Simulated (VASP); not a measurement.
A run of VASP 6.6.1 is set up as follows.

File INCAR:

```
SYSTEM = GaAs
PREC = Accurate ; ENCUT = 520
EDIFF = 1E-8 ; ISMEAR = 0
SIGMA = 0.01 ; LREAL = .FALSE.
LASPH = .TRUE. ; NELM = 100
ALGO = Normal ; ISIF = 2
LWAVE = .FALSE. ; LCHARG = .FALSE.
METAGGA = R2SCAN ; LMIXTAU = .TRUE.
LCALCEPS = .TRUE.
```

Contents of KPOINTS:

```
regular mesh
0
G
  6 6 6
  0 0 0
```

Contents of POSCAR:

```
GaAs
1.0
    0.0000000000      2.8047542445      2.8573279734
    2.8047542445      0.0000000000      2.8573279734
    2.8047542445      2.8047542445      0.0000000000
Ga As
1 1
Direct
    0.0000000000      0.0000000000      0.0000000000
    0.2500000000      0.2500000000      0.2500000000
```

Potentials or basis: VASP PAW PBE potentials, release 64 (Ga_d, As).

Launch:

```console
$ cat potpaw_PBE.64/Ga_d/POTCAR potpaw_PBE.64/As/POTCAR > POTCAR
$ mpirun -np 1 vasp_std > vasp.out
```

Q: What does it give for the electronic dielectric tensor (diagonal)?

A: 10.83, 10.83, 10.96.

Q: What does it give for the Born charges (mean of the diagonal)?

A: Ga +2.12; As -2.12 e.

Q: Predict the band gap on the k mesh.

A: 0.99 eV.

Electronic dielectric tensor:
```
10.83  0.00  0.00
 0.00 10.83  0.00
 0.00  0.00 10.96
```

Caveat: the cell differs from its parent crystal (epitaxial xy strain -1.0%). A k mesh can miss the band edges.

The VASP run behind this (2 atoms in its input) needed 62 min (wall time) on one MPI rank of Intel Xeon Platinum 8488C (Sapphire Rapids). The host was shared, so the time is rough.

Refining the calculation:

The output of the VASP run above holds a warning:

```
One or more components of EFIELD_PEAD are too large for comfort. In
all probability, you are too near to the onset of Zener tunneling.
Possible SOLUTIONS:
) Choose a smaller electric field.
) Use a less dense grid of k-points.
```

The finite field is too strong for this gap and k mesh. Near the onset of Zener tunnelling the polarised state is no longer stable, and the response needn't be linear. A weaker field also needs a tight EDIFF, as the signal shrinks with it.

So the calculation was run again with this line in the INCAR, and nothing else changed:

```
EFIELD_PEAD = 0.002 0.002 0.002
```

The warning no longer appears.

|  | first run | second run |
| --- | --- | --- |
| electronic dielectric constant, mean of the diagonal | 10.87 | 10.69 |
| largest Born charge in size, mean of the diagonal (e) | 2.12 | 2.11 |

With the change the dielectric constant falls by 0.18 (1.7 %). The weaker field's signal is nearer the noise of the electronic convergence, so the difference is a guide to the uncertainty rather than a correction.

Both runs used VASP 6.6.1, the later one in a build with local bug fixes that don't change this comparison. The second took 18 min on one core of an Intel Xeon 6975P-C, on a shared host.
